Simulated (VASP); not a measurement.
Write the native input for VASP 6.6.1 that does the following.

```yaml
Task: single point
Functional: PBE
Potentials_or_basis: VASP PAW PBE potentials, release 64 (Mg_sv, C, Au_sv_GW, N)
Cutoff: 600 eV
k_mesh: 6 × 6 × 2
Occupations: gaussian, width 0.1 eV
Spin: no spin polarisation
Dipole_correction: no
Further_INCAR_settings: ALGO = Normal; EDIFF = 1e-06; NBANDS = 32
```

The structure of MgAuC2N2 lies in POSCAR:

```
MgAuC2N2
1.0
    3.3441713971     -0.2498686111      0.4125394030
   -1.4453984094      3.0549076707     -0.0994108419
    0.3943809335     -1.3051091610      9.0331537746
Mg C Au N
1 2 1 2
Direct
    0.0000000000      0.0000000000      0.0000000000
    0.6212879113      0.3806032173      0.1510803238
    0.3787120887      0.6193967827      0.8489196762
    0.5000000000      0.5000000000      0.5000000000
    0.5749765442      0.4270668407      0.2841980762
    0.4250234558      0.5729331593      0.7158019238
```

These files were run (other wordings do the same):

INCAR

```
SYSTEM = MgAuC2N2
PREC     = Accurate       ! precision mode
ENCUT    = 600            ! plane-wave cutoff, eV
EDIFF    = 1E-6           ! SCF threshold, eV
ISMEAR   = 0              ! smearing method
SIGMA    = 0.1            ! smearing width, eV
LREAL    = .FALSE.        ! projectors in reciprocal space
LASPH    = .TRUE.         ! aspherical terms in the spheres
NELM     = 120            ! most SCF steps
ALGO     = Normal         ! electronic algorithm
ISIF     = 2              ! what is computed and relaxed
LWAVE    = .FALSE.        ! write WAVECAR
LCHARG   = .FALSE.        ! write CHGCAR
GGA      = PE             ! functional
NBANDS   = 32             ! bands
GGA_COMPAT= .FALSE.
```

KPOINTS

```
regular mesh
0
G
  6 6 2
  0 0 0
```

Potentials or basis: VASP PAW PBE potentials, release 64 (Mg_sv, C, Au_sv_GW, N).

Command:

```sh
$ cat potpaw_PBE.64/Mg_sv/POTCAR potpaw_PBE.64/C/POTCAR potpaw_PBE.64/Au_sv_GW/POTCAR potpaw_PBE.64/N/POTCAR > POTCAR
$ mpirun -np 1 vasp_std > vasp.out
```

It gave:

| Property | Result |
| --- | --- |
| Pressure | 0.3 GPa |
| Largest force | 0.267 eV/Å |
| Band gap on the k mesh | zero (an odd number of electrons rules out a gap without spin polarisation) |

Caveat: the cutoff is under 1.25 times the usual one of these potentials, so pressure, stress and relaxed cells hold a basis-set (Pulay) error; spin-orbit coupling is left out, which moves the levels of the heavy elements.

Run time: 3 min on 1 thread of AMD EPYC 7R43 64-Core Processor (Zen 3) (shared host), peak memory 0.3 GiB.

Follow-up:

There is a fault in the input of the VASP run above. ENCUT = 600 eV leaves little margin over the default cutoff (ENMAX) of the Mg_sv potential. An incomplete basis shows most in the stress, where it acts as a false pressure (Pulay stress), and so also in a relaxed cell. The usual choice for stresses is about 1.3 times the largest ENMAX.

So the calculation was run again with this line in the INCAR, and nothing else changed:

```
ENCUT = 650
```

|  | first run | second run |
| --- | --- | --- |
| pressure (GPa) | 0.34 | 0.21 |
| largest force on an atom (eV/Å) | 0.267 | 0.266 |

Here the changes are small in absolute terms, which could only be known by checking.

Both runs used VASP 6.6.1, the later one in a build with local bug fixes that don't change this comparison. The second took 176 s on one core of an Intel Xeon Platinum 8259CL, on a shared host.
